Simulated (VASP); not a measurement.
# B (P-3m1) in VASP: notebook

The runs below take B through single point, relaxation of cell and atoms, with PBE.

Program: VASP 6.6.1. These are calculated values, not measurements. Logs are shortened: lines on timing, memory, paths and dates and some standing lists are left out, and cuts for length are marked.

### 1 The cell of the first run

It takes space group P-3m1 (No. 164, trigonal). Conventional cell: a = 2.394 Å, b = 2.394 Å, c = 9.151 Å, α = 90.00°, β = 90.00°, γ = 120.00°. Within 2.7 Å of B (site symmetry -3m) lie 14 B at 1.92 to 2.63 Å. B (site symmetry 3m) has 12 B at 1.89 to 2.39 Å within 2.5 Å. B (site symmetry 3m) has 12 B at 1.89 to 2.39 Å within 2.5 Å. Within 2.5 Å of B (site symmetry 3m) lie 12 B at 1.86 to 2.39 Å.

The cell was generated, and may not be a known phase.

### 2 Single point, PBE

The input, INCAR:

```
SYSTEM = B
  ALGO = Normal
  EDIFF = 1E-7
  ENCUT = 520
  GGA = PE
  ISIF = 2
  ISMEAR = 0
  LASPH = .True.
  LCHARG = .True.
  LELF = .True.
  LREAL = .False.
  LVHAR = .True.
  LWAVE = .False.
  NBANDS = 20
  NELM = 100
  PREC = Accurate
  SIGMA = 0.1
```

The input, KPOINTS:

```
k-points
0
Gamma
  6 6 2
  0 0 0
```

The input, POSCAR:

```
B
1.0
    2.3943328554      0.0000000028      0.0000000000
   -1.1971664301      2.0735530765      0.0000000000
    0.0000000000      0.0000000000      9.1511357552
B
7
Direct
    0.0000000000      0.0000000000      0.0000000000
    0.3333333333      0.6666666667      0.1462128023
    0.0000000000      0.0000000000      0.2868581040
    0.6666666667      0.3333333333      0.4318357507
    0.3333333333      0.6666666667      0.5681642493
    0.0000000000      0.0000000000      0.7131418960
    0.6666666667      0.3333333333      0.8537871977
```

Potentials or basis: VASP PAW PBE potentials, release 64 (B).

Command:

```
> cat potpaw_PBE.64/B/POTCAR > POTCAR
> mpirun -np 1 vasp_std > vasp.out
```

OUTCAR:

```text
SYSTEM = B
   EDIFF = 1E-7
   ENCUT = 520
   GGA = PE
   ISIF = 2
   ISMEAR = 0
   LASPH = .True.
   LREAL = .False.
   NELM = 100
   PREC = Accurate

 ion  position               nearest neighbor table
   1  0.000  0.000  0.000-   2 1.92   7 1.92   2 1.92   7 1.92   7 1.92   2 1.92
   2  0.333  0.667  0.146-   3 1.89   3 1.89   3 1.89   1 1.92   1 1.92   1 1.92
   3  0.000  0.000  0.287-   2 1.89   2 1.89   2 1.89   4 1.92   4 1.92   4 1.92
   4  0.667  0.333  0.432-   5 1.86   5 1.86   5 1.86   3 1.92   3 1.92   3 1.92
   5  0.333  0.667  0.568-   4 1.86   4 1.86   4 1.86   6 1.92   6 1.92   6 1.92
   6  0.000  0.000  0.713-   7 1.89   7 1.89   7 1.89   5 1.92   5 1.92   5 1.92
   7  0.667  0.333  0.854-   6 1.89   6 1.89   6 1.89   1 1.92   1 1.92   1 1.92

  LATTYP: Found a hexagonal cell.
 ALAT       =     2.3943328554
 C/A-ratio  =     3.8219981548

  Lattice vectors:

 A1 = (   2.3943328554,   0.0000000028,   0.0000000000)
 A2 = (  -1.1971664301,   2.0735530765,   0.0000000000)
 A3 = (   0.0000000000,   0.0000000000,   9.1511357552)

Analysis of symmetry for initial positions (statically):
=====================================================================
 Subroutine PRICEL returns:
 Original cell was already a primitive cell.

 Routine SETGRP: Setting up the symmetry group for a
 hexagonal supercell.

 Subroutine GETGRP returns: Found 12 space group operations
 (whereof 12 operations were pure point group operations)
 out of a pool of 24 trial point group operations.

The static configuration has the point symmetry D_3d.

Analysis of symmetry for dynamics (positions and initial velocities):
=====================================================================
 Subroutine PRICEL returns:
 Original cell was already a primitive cell.

 Routine SETGRP: Setting up the symmetry group for a
 hexagonal supercell.

 Subroutine GETGRP returns: Found 12 space group operations
 (whereof 12 operations were pure point group operations)
 out of a pool of 24 trial point group operations.

The dynamic configuration has the point symmetry D_3d.

 Subroutine INISYM returns: Found 12 space group operations
 (whereof 12 operations are pure point group operations),
 and found     1 'primitive' translations

----------------------------------------------------------------------------------------

                                     Primitive cell

  volume of cell :      45.4333

  direct lattice vectors                    reciprocal lattice vectors
     2.394332855  0.000000003  0.000000000     0.417652874  0.241132000  0.000000000
    -1.197166430  2.073553077  0.000000000    -0.000000001  0.482263999  0.000000000
     0.000000000  0.000000000  9.151135755     0.000000000  0.000000000  0.109276053

  length of vectors
     2.394332855  2.394332855  9.151135755     0.482263999  0.482263999  0.109276053

  position of ions in fractional coordinates (direct lattice)
     0.000000000  0.000000000  0.000000000
     0.333333333  0.666666667  0.146212802
     0.000000000  0.000000000  0.286858104
     0.666666667  0.333333333  0.431835751
     0.333333333  0.666666667  0.568164249
     0.000000000  0.000000000  0.713141896
     0.666666667  0.333333333  0.853787198

  ion indices of the primitive-cell ions
   primitive index   ion index
                 1           1
                 2           2
                 3           3
                 4           4
                 5           5
                 6           6
                 7           7

----------------------------------------------------------------------------------------

 KPOINTS: k-points

Automatic generation of k-mesh.
 Grid dimensions read from file:
 generate k-points for:    6    6    2

 Generating k-lattice:

  Cartesian coordinates                     Fractional coordinates (reciprocal lattice)
     0.069608812  0.040188667  0.000000000     0.166666667  0.000000000  0.000000000
    -0.000000000  0.080377333  0.000000000     0.000000000  0.166666667  0.000000000
     0.000000000  0.000000000  0.054638027     0.000000000  0.000000000  0.500000000

  Length of vectors
     0.080377333  0.080377333  0.054638027

  Shift w.r.t. Gamma in fractional coordinates (k-lattice)
     0.000000000  0.000000000  0.000000000

 Subroutine IBZKPT returns following result:
 ===========================================

 Found     14 irreducible k-points:

 Following reciprocal coordinates:
            Coordinates               Weight
  0.000000  0.000000  0.000000      1.000000
  0.166667 -0.000000  0.000000      6.000000
  0.333333  0.000000  0.000000      6.000000
  0.500000  0.000000  0.000000      3.000000
  0.166667  0.166667  0.000000      6.000000
  0.333333  0.166667  0.000000     12.000000
  0.333333  0.333333  0.000000      2.000000
  0.000000  0.000000  0.500000      1.000000
  0.166667 -0.000000  0.500000      6.000000
  0.333333  0.000000  0.500000      6.000000
  0.500000  0.000000  0.500000      3.000000
  0.166667  0.166667  0.500000      6.000000
  0.333333  0.166667  0.500000     12.000000
  0.333333  0.333333  0.500000      2.000000
   k-points           NKPTS =     14   k-points in BZ     NKDIM =     14   number of bands    NBANDS=     20
   number of dos      NEDOS =    301   number of ions     NIONS =      7
   total plane-waves  NPLWV =  22680
   dimension x,y,z NGX =    18 NGY =   18 NGZ =   70
   dimension x,y,z NGXF=    36 NGYF=   36 NGZF=  140
   ions per type =               7
   NGX,Y,Z   is equivalent  to a cutoff of  12.50, 12.50, 12.72 a.u.
   NGXF,Y,Z  is equivalent  to a cutoff of  25.00, 25.00, 25.43 a.u.
 SYSTEM =  B
   PREC   = accura    normal or accurate (medium, high low for compatibility)
   ISTART =      0    job   : 0-new  1-cont  2-samecut
   ICHARG =      2    charge: 1-file 2-atom 10-const
   ISPIN  =      1    spin polarized calculation?
   LNONCOLLINEAR =      F non collinear calculations
   LSORBIT =      F    spin-orbit coupling
   LASPH  =      T    aspherical Exc in radial PAW
   ENCUT  =  520.0 eV  38.22 Ry    6.18 a.u.   4.45  4.45 17.02*2*pi/ulx,y,z
   NELM   =    100;   NELMIN=  2; NELMDL= -5     # of ELM steps
   EDIFF  = 0.1E-06   stopping-criterion for ELM
   LREAL  =      F    real-space projection
   EDIFFG = 0.1E-05   stopping-criterion for IOM
   NSW    =      0    number of steps for IOM
   IBRION =     -1    ionic relax: 0-MD 1-quasi-New 2-CG
   NFREE  =      0    steps in history (QN), initial steepest desc. (CG)
   ISIF   =      2    stress and relaxation
   ISYM   =      2    0-nonsym 1-usesym 2-fastsym
   POTIM  = 0.5000    time-step for ionic-motion
   TEBEG  =    0.0;   TEEND  =   0.0 temperature during run
   PSTRESS=    0.0 pullay stress
   NELECT =      21.0000    total number of electrons
   NUPDOWN=      -1.0000    fix difference up-down
   EMIN   =  10.00;   EMAX   =-10.00  energy-range for DOS
   EFERMI =   0.00;   METHOD = LEGACY
   ISMEAR =     0;   SIGMA  =   0.10  broadening in eV -4-tet -1-fermi 0-gaus
   EFERMI_NEDOS =   21; number of points for ismear=-14 and -15
   IALGO  =     38    algorithm
   IMIX   =      4    mixing-type and parameters
     AMIX     =   0.40;   BMIX     =  1.00
     AMIX_MAG =   1.60;   BMIX_MAG =  1.00
  volume/ion in A,a.u.               =       6.49        43.80
  Fermi-wavevector in a.u.,A,eV,Ry     =   1.265775  2.391967 21.799054  1.602185
  Thomas-Fermi vector in A             =   2.399010
   LORBIT       =      0    0 simple, 1 ext, 2 COOP (PROOUT), +10 PAW based schemes
   GGA     = PE    functional components
   LHFCALC =     F    Hartree Fock is set to
   AEXX    =    0.0000 exact exchange contribution
   IVDW    =     0    specifies the selected vdW correction
   LEPSILON=     F    determine dielectric tensor
   LRPA    =     F    only Hartree local field effects (RPA)
 non-spin polarized calculation
 Gauss-broadening in eV      SIGMA  =   0.10
  energy-cutoff  :      520.00
  volume of cell :       45.43
 maximum number of plane-waves:      1265
 NGX is ok and might be reduce to    18
   NGX =  9   NGY =  9   NGZ = 35

 number of electron      20.9999999 magnetization

 Free energy of the ion-electron system (eV)
  ---------------------------------------------------
  ext. energy  EPLUGINS =         0.00000000
  ---------------------------------------------------
  free energy    TOTEN  =       -38.66615287 eV

  energy without entropy =      -38.65815670  energy(sigma->0) =      -38.66215478

 E-fermi :   8.3740     XC(G=0): -12.5388

 val. band max:        8.3315942695   @ k =   0.3333   0.3333   0.5000
 cond. band min:       8.4401005813   @ k =   0.1667   0.1667   0.0000
 fundamental gap:      0.1085063118
 Fermi energy:         8.3739622570

 k-point     1 :       0.0000    0.0000    0.0000
  band No.  band energies     occupation
      1      -8.7174      2.00000
      2      -7.3187      2.00000
      3      -7.2745      2.00000
      4      -3.1073      2.00000
      5      -3.0278      2.00000
      6       3.2195      2.00000
[... 12 lines left out ...]
     19      18.5633      0.00000
     20      18.6797      0.00000

 k-point     2 :       0.1667   -0.0000    0.0000
  band No.  band energies     occupation
      1      -7.9330      2.00000
      2      -6.5403      2.00000
      3      -6.4957      2.00000
      4      -2.3487      2.00000
      5      -2.2720      2.00000
      6       3.9572      2.00000
[... 12 lines left out ...]
     19      17.8759      0.00000
     20      18.5832      0.00000

 k-point     3 :       0.3333    0.0000    0.0000
  band No.  band energies     occupation
      1      -5.5836      2.00000
      2      -4.2230      2.00000
      3      -4.1752      2.00000
      4      -0.1643      2.00000
      5      -0.1383      2.00000
      6       3.5689      2.00000
[... 12 lines left out ...]
     19      16.1558      0.00000
     20      17.9369      0.00000

 k-point     4 :       0.5000    0.0000    0.0000
  band No.  band energies     occupation
      1      -1.7408      2.00000
      2      -1.6810      2.00000
      3      -0.9389      2.00000
      4      -0.6747      2.00000
      5      -0.1712      2.00000
      6       0.0081      2.00000
[... 12 lines left out ...]
     19      15.3582      0.00000
     20      18.6154      0.00000

 k-point     5 :       0.1667    0.1667    0.0000
  band No.  band energies     occupation
      1      -6.3652      2.00000
      2      -4.9895      2.00000
      3      -4.9436      2.00000
      4      -0.8574      2.00000
      5      -0.8022      2.00000
      6       5.1212      2.00000
[... 12 lines left out ...]
     19      18.5455      0.00000
     20      19.1928      0.00000
[... 123 lines left out ...]
      6       0.7883      2.00000
[... 12 lines left out ...]
     19      18.3327      0.00000
     20      18.3532      0.00000

 k-point    12 :       0.1667    0.1667    0.5000
  band No.  band energies     occupation
      1      -6.0169      2.00000
      2      -6.0129      2.00000
      3      -3.3413      2.00000
      4      -3.1087      2.00000
      5       2.0914      2.00000
      6       2.1158      2.00000
[... 12 lines left out ...]
     19      16.8839      0.00000
     20      17.4811      0.00000

 k-point    13 :       0.3333    0.1667    0.5000
  band No.  band energies     occupation
      1      -2.9155      2.00000
      2      -2.9028      2.00000
      3      -0.4703      2.00000
      4      -0.1741      2.00000
      5       1.6599      2.00000
      6       1.6706      2.00000
[... 12 lines left out ...]
     19      15.8562      0.00000
     20      17.1501      0.00000

 k-point    14 :       0.3333    0.3333    0.5000
  band No.  band energies     occupation
      1       0.5982      2.00000
      2       0.7751      2.00000
      3       0.9301      2.00000
      4       0.9301      2.00000
      5       1.0604      2.00000
      6       1.0604      2.00000
[... 12 lines left out ...]
     19      15.0726      0.00000
     20      17.5121      0.00000

------------------------ aborting loop because EDIFF is reached ----------------------------------------

  FORCE on cell =-STRESS in cart. coord.  units (eV):
  Direction    XX          YY          ZZ          XY          YZ          ZX
  --------------------------------------------------------------------------------------
  -------------------------------------------------------------------------------------
  Total       -0.0476587     -0.0476587     -0.0252761     -0.0000000      0.0000000     -0.0000000
  in kB       -1.6806518     -1.6806518     -0.8913444     -0.0000000      0.0000000     -0.0000000
  external PRESSURE =      -1.4175493 kB  Pullay stress =       0.0000000 kB

 VOLUME and BASIS-vectors are now :
 -----------------------------------------------------------------------------
  energy-cutoff  :      520.00
  volume of cell :       45.43
      direct lattice vectors                 reciprocal lattice vectors
     2.394332855  0.000000003  0.000000000     0.417652874  0.241132000  0.000000000
    -1.197166430  2.073553077  0.000000000    -0.000000001  0.482263999  0.000000000
     0.000000000  0.000000000  9.151135755     0.000000000  0.000000000  0.109276053

 POSITION                                       TOTAL-FORCE (eV/Angst)
 -----------------------------------------------------------------------------------
      0.00000      0.00000      0.00000        -0.000000     -0.000000      0.000000
     -0.00000      1.38237      1.33801        -0.000000      0.000000     -0.008376
      0.00000      0.00000      2.62508         0.000000     -0.000000      0.009110
      1.19717      0.69118      3.95179         0.000000      0.000000     -0.007740
     -0.00000      1.38237      5.19935         0.000000     -0.000000      0.007740
      0.00000      0.00000      6.52606        -0.000000      0.000000     -0.009110
      1.19717      0.69118      7.81312         0.000000     -0.000000      0.008376
 -----------------------------------------------------------------------------------
    total drift:                                0.000000      0.000000      0.000000

  FREE ENERGIE OF THE ION-ELECTRON SYSTEM (eV)
  ---------------------------------------------------
  free  energy   TOTEN  =       -38.6661528663 eV

  energy  without entropy=      -38.6581566997  energy(sigma->0) =      -38.66215478
```

It took 15 s on 1 thread of Intel Xeon Platinum 8488C (Sapphire Rapids), shared host; peak memory 0.14 GiB.

Results:

- Free energy: -38.6662 eV
- Pressure: -0.1 GPa
- Largest force: 0.009 eV/Å
- Band gap on the k mesh: zero (an odd number of electrons rules out a gap without spin polarisation)

Forces on the atoms (eV/Å):
```
B    0.000  0.000  0.000
B    0.000  0.000 -0.008
B    0.000  0.000  0.009
B    0.000  0.000 -0.008
B    0.000  0.000  0.008
B    0.000  0.000 -0.009
B    0.000  0.000  0.008
```

Caveat: the k points lie up to 0.51 Å⁻¹ apart, too coarse for converged energies and pressures of a metal.

### 3 Single point, PBE

This run uses another cell than the first one, of 7.32 Å³/atom.

The input, INCAR:

```
SYSTEM = B
PREC = Accurate ; ENCUT = 520
EDIFF = 1E-6 ; ISMEAR = 0
SIGMA = 0.1 ; LREAL = .FALSE.
LASPH = .TRUE. ; NELM = 100
ALGO = Normal ; ISIF = 2
LWAVE = .FALSE. ; LCHARG = .FALSE.
GGA = PE ; NBANDS = 20
```

The input, KPOINTS:

```
Automatic mesh
0
G
  6 6 2
  0 0 0
```

The input, POSCAR:

```
B
1.0
    2.4741264900      0.0000000000      0.0000000000
   -1.2370632500      2.1426563900      0.0000000000
    0.0000000000      0.0000000000      9.6651630600
B
7
Direct
    0.0000000000      0.0000000000      0.0000000000
    0.3333333300      0.6666666700      0.1428571400
    0.0000000000      0.0000000000      0.2857142900
    0.6666666700      0.3333333300      0.4285714300
    0.3333333300      0.6666666700      0.5714285700
    0.0000000000      0.0000000000      0.7142857100
    0.6666666700      0.3333333300      0.8571428600
```

Potentials or basis: VASP PAW PBE potentials, release 64 (B).

Command:

```
> cat potpaw_PBE.64/B/POTCAR > POTCAR
> mpirun -np 1 vasp_std > vasp.out
```

It took 12 s on 1 thread of Intel Xeon Platinum 8488C (Sapphire Rapids), shared host; peak memory 0.15 GiB.

The run converged. Its results:

| Property | Result |
| --- | --- |
| Free energy | -38.1277 eV |
| Pressure | -23.7 GPa |
| Largest force | 0.367 eV/Å |
| Band gap on the k mesh | zero (an odd number of electrons rules out a gap without spin polarisation) |

Forces on the atoms (eV/Å):
```
B    0.000  0.000  0.000
B    0.000  0.000  0.259
B    0.000  0.000  0.049
B    0.000  0.000  0.367
B    0.000  0.000 -0.367
B    0.000  0.000 -0.049
B    0.000  0.000 -0.259
```

Stress tensor (GPa, compression positive):
```
-16.98   0.00   0.00
  0.00 -16.98   0.00
  0.00   0.00 -37.06
```

Levels at points of the mesh, in eV from the Fermi level:
| k point | band 6 | band 7 | band 8 | band 9 | band 10 | band 11 | band 12 | band 13 | band 14 | band 15 |
| --- | --- | --- | --- | --- | --- | --- | --- | --- | --- | --- |
| (0.00, 0.00, 0.00) | -4.88 | -4.85 | 5.58 | 5.58 | 5.93 | 5.93 | 6.91 | 6.99 | 6.99 | 6.99 |
| (0.50, 0.00, 0.00) | -7.68 | -5.41 | -4.47 | -3.28 | -2.61 | 0.81 | 1.26 | 2.22 | 2.25 | 2.61 |
| (0.00, 0.00, 0.50) | -7.89 | -3.05 | 4.69 | 5.53 | 5.53 | 6.23 | 6.23 | 6.37 | 6.37 | 8.10 |
| (0.50, 0.00, 0.50) | -6.85 | -6.13 | -5.32 | -2.29 | -1.77 | -0.18 | 1.12 | 1.22 | 1.30 | 3.71 |

Caveat: the k points lie up to 0.49 Å⁻¹ apart, too coarse for converged energies and pressures of a metal.

(Part 1 of 2 ends here.)

The gap in the log of VASP goes by the Fermi energy; the results here count the filled bands.
